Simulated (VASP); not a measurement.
**Vacuum and the quasiparticle gap of a sheet of WSe2 monolayer**

How does the G0W0 gap of a single sheet of WSe2 monolayer depend on the vacuum between its repeats?

Main program and level: VASP 6.6.1; PBE, no spin polarisation; plane waves and PAW (W, Se), in the first sound run; inputs show where later runs differ.

Report form: the programs' logs are mostly left out.

**1. The structure**

The cell holds 3 atoms: 1 W and 2 Se. Cell: a = 3.320 Å, b = 3.320 Å, c = 11.000 Å, α = 90.0°, β = 90.0°, γ = 120.0°. Vacuum lies along c.

Structure file:

```xyz
3
Lattice="3.3200 0.0000 0.0000 -1.6600 2.8752 0.0000 0.0000 0.0000 11.0000" Properties=species:S:1:pos:R:3
W     0.0000    1.9168    5.5000
Se    1.6600    0.9584    7.1700
Se    1.6600    0.9584    3.8300
```

**2. Relaxation**

The atoms are relaxed first inside the given cell, which is kept (ISIF = 2), since band edges depend on the positions.

INCAR

```
SYSTEM = WSe2
PREC = Accurate
ENCUT = 400
EDIFF = 1E-06
NELM = 100
ISMEAR = 0
SIGMA = 0.05
LREAL = .FALSE.
ALGO = Normal
GGA = PE
NBANDS = 15
LASPH = .TRUE.
LWAVE = .FALSE.
LCHARG = .FALSE.
KPAR = 4
IBRION = 2
NSW = 60
ISIF = 2
EDIFFG = -0.01
```

POSCAR

```
WSe2
1.0
    3.3200000000      0.0000000000      0.0000000000
   -1.6600000000      2.8752043406      0.0000000000
    0.0000000000      0.0000000000     11.0000000000
W Se
1 2
Direct
    0.3333333333      0.6666666667      0.5000000000
    0.6666666667      0.3333333333      0.6518181818
    0.6666666667      0.3333333333      0.3481818182
```

KPOINTS

```
Automatic mesh
0
Gamma
7 7 1
0 0 0
```

PAW data sets: W and Se (PBE family, release 64).

On the command line:

```bash
> mpirun -np 8 vasp_std
```

Run time: 4.6 s. Hardware: 8 MPI ranks of AMD EPYC 9R45, shared host; peak memory 1.3 GiB.

The data set W keeps the semicore shell frozen, which is cheaper and a little less accurate. The run keeps the 12 symmetry operations of its start, so it cannot find a distortion of lower symmetry.

The steps of the relaxation:

| step | energy less that of the first step (eV) | largest force (eV/Å) |
| --- | --- | --- |
| 1 | 0.0000 | 0.0942 |
| 2 | -0.0005 | 0.0148 |
| 3 | -0.0005 | 0.0019 |

Final coordinates:

```xyz
3
Lattice="3.3200 0.0000 0.0000 -1.6600 2.8752 0.0000 0.0000 0.0000 11.0000" Properties=species:S:1:pos:R:3
W     0.0000    1.9168    5.5000
Se    1.6600    0.9584    7.1755
Se    1.6600    0.9584    3.8245
```

This step gave:

```
free energy (TOTEN) : -21.67 eV
Fermi energy        : 0.7491 eV
```

At PBE, with these data sets, the largest force is down to 0.0019 eV/Å.

**3. Ground state**

This step: PBE, no spin polarisation; plane waves and PAW (W_sv_GW, Se_GW) (VASP 6.6.1).

The orbitals come from a self-consistent PBE run with a tight EDIFF and a narrow smearing. KPOINTS_OPT adds the bands along a path, which shows whether the mesh holds the band edges.

INCAR

```
SYSTEM = WSe2
PREC = Accurate
ENCUT = 340
EDIFF = 1E-08
NELM = 100
ISMEAR = 0
SIGMA = 0.01
LREAL = .FALSE.
ALGO = Normal
GGA = PE
NBANDS = 19
LASPH = .TRUE.
LORBIT = 11
LWAVE = .TRUE.
LCHARG = .FALSE.
KPAR = 8
```

POSCAR

```
WSe2
1.0
    3.3200000000      0.0000000000      0.0000000000
   -1.6600000000      2.8752043406      0.0000000000
    0.0000000000      0.0000000000     11.0000000000
W Se
1 2
Direct
    0.3333333333      0.6666666667      0.5000000000
    0.6666666667      0.3333333333      0.6523179320
    0.6666666667      0.3333333333      0.3476820680
```

KPOINTS

```
Automatic mesh
0
Gamma
9 9 1
0 0 0
```

KPOINTS_OPT

```
Line mode
12
Line-mode
Reciprocal
  0.00000000   0.00000000   0.00000000 GAMMA
  0.50000000   0.00000000   0.00000000 M

  0.50000000   0.00000000   0.00000000 M
  0.33333333   0.33333333   0.00000000 K

  0.33333333   0.33333333   0.00000000 K
  0.00000000   0.00000000   0.00000000 GAMMA

  0.00000000   0.00000000   0.00000000 GAMMA
  0.00000000   0.00000000   0.50000000 A

  0.00000000   0.00000000   0.50000000 A
  0.50000000   0.00000000   0.50000000 L

  0.50000000   0.00000000   0.50000000 L
  0.33333333   0.33333333   0.50000000 H

  0.33333333   0.33333333   0.50000000 H
  0.00000000   0.00000000   0.50000000 A

  0.50000000   0.00000000   0.50000000 L
  0.50000000   0.00000000   0.00000000 M

  0.33333333   0.33333333   0.00000000 K
  0.33333333   0.33333333   0.50000000 H
```

The projector-augmented-wave data sets are W_sv_GW and Se_GW (PBE family, release 64).

On the command line:

```bash
> mpirun -np 8 vasp_std
```

Run time: 13 s. Hardware: 8 MPI ranks; peak memory 1.4 GiB; 89 s of CPU time.

Numbers from this step:

* free energy (TOTEN): -23.69 eV
* Fermi energy: 1.687 eV
* least gap on mesh and path: 1.541 eV
* least direct gap on mesh and path: 1.541 eV

The highest empty bands on the path are converged less tightly, to about 0.1 eV. Electronic bands along the path, in eV, zero at the valence-band top; v1 is the highest filled band, c1 the lowest empty one:

```
          point     v4     v3     v2     v1    c1    c2    c3    c4
              Γ  -2.13  -1.24  -1.24  -0.32  2.90  2.90  3.07  3.07
0.45 of the way  -2.15  -1.72  -1.55  -0.80  1.92  2.43  2.64  3.78
              M  -2.97  -2.11  -0.98  -0.95  2.34  2.72  3.69  4.34
0.45 of the way  -3.21  -2.51  -2.11  -0.41  2.17  2.92  3.44  4.20
              K  -3.72  -3.25  -2.32   0.00  1.54  2.84  3.45  4.85
0.55 of the way  -2.96  -1.91  -1.24  -0.79  1.73  2.38  2.48  4.07
              Γ  -2.13  -1.24  -1.24  -0.32  2.90  2.90  3.07  3.07
0.55 of the way  -2.14  -1.24  -1.24  -0.31  2.90  2.90  3.07  3.07
              A  -2.14  -1.24  -1.24  -0.30  2.90  2.90  3.07  3.07
0.55 of the way  -2.38  -1.73  -1.51  -1.02  1.98  2.31  2.83  3.97
              L  -2.97  -2.11  -0.98  -0.95  2.34  2.72  3.67  4.36
0.55 of the way  -3.25  -2.87  -2.14  -0.34  2.06  3.03  3.25  4.35
              H  -3.72  -3.25  -2.32   0.00  1.54  2.83  3.46  4.84
0.55 of the way  -2.96  -1.91  -1.24  -0.79  1.75  2.39  2.45  4.04
              A  -2.14  -1.24  -1.24  -0.30  2.90  2.90  3.07  3.07
      jump to L  -2.97  -2.11  -0.98  -0.95  2.34  2.72  3.67  4.36
0.45 of the way  -2.97  -2.11  -0.98  -0.95  2.34  2.72  3.68  4.35
              M  -2.97  -2.11  -0.98  -0.95  2.34  2.72  3.69  4.34
      jump to K  -3.72  -3.25  -2.32   0.00  1.54  2.84  3.45  4.85
0.55 of the way  -3.72  -3.25  -2.32   0.00  1.54  2.84  3.46  4.85
              H  -3.72  -3.25  -2.32   0.00  1.54  2.83  3.46  4.84
```

The cell has a gap of 1.54 eV on mesh and path. Spin-orbit coupling is left out, which can shift or reorder these edges. Forces of up to 0.074 eV/Å remain in these settings.

(Continued.)

[Lines on the potential files, build, host, timing and source positions are cut from VASP's logs without a mark.]

[Logs are printed without paths, hosts, clocks, repeated set-up lines and the standing remarks that a program may print on its own settings, such as how far it seeks lower states.]

[Hosts, paths, dates, database ids (printed as entryN), source tags and the programs' standing remarks are cut or masked in the printed files.]

[Pressures printed for these runs are not shown converged in the cutoff: they can be off by several GPa and have the wrong sign.]
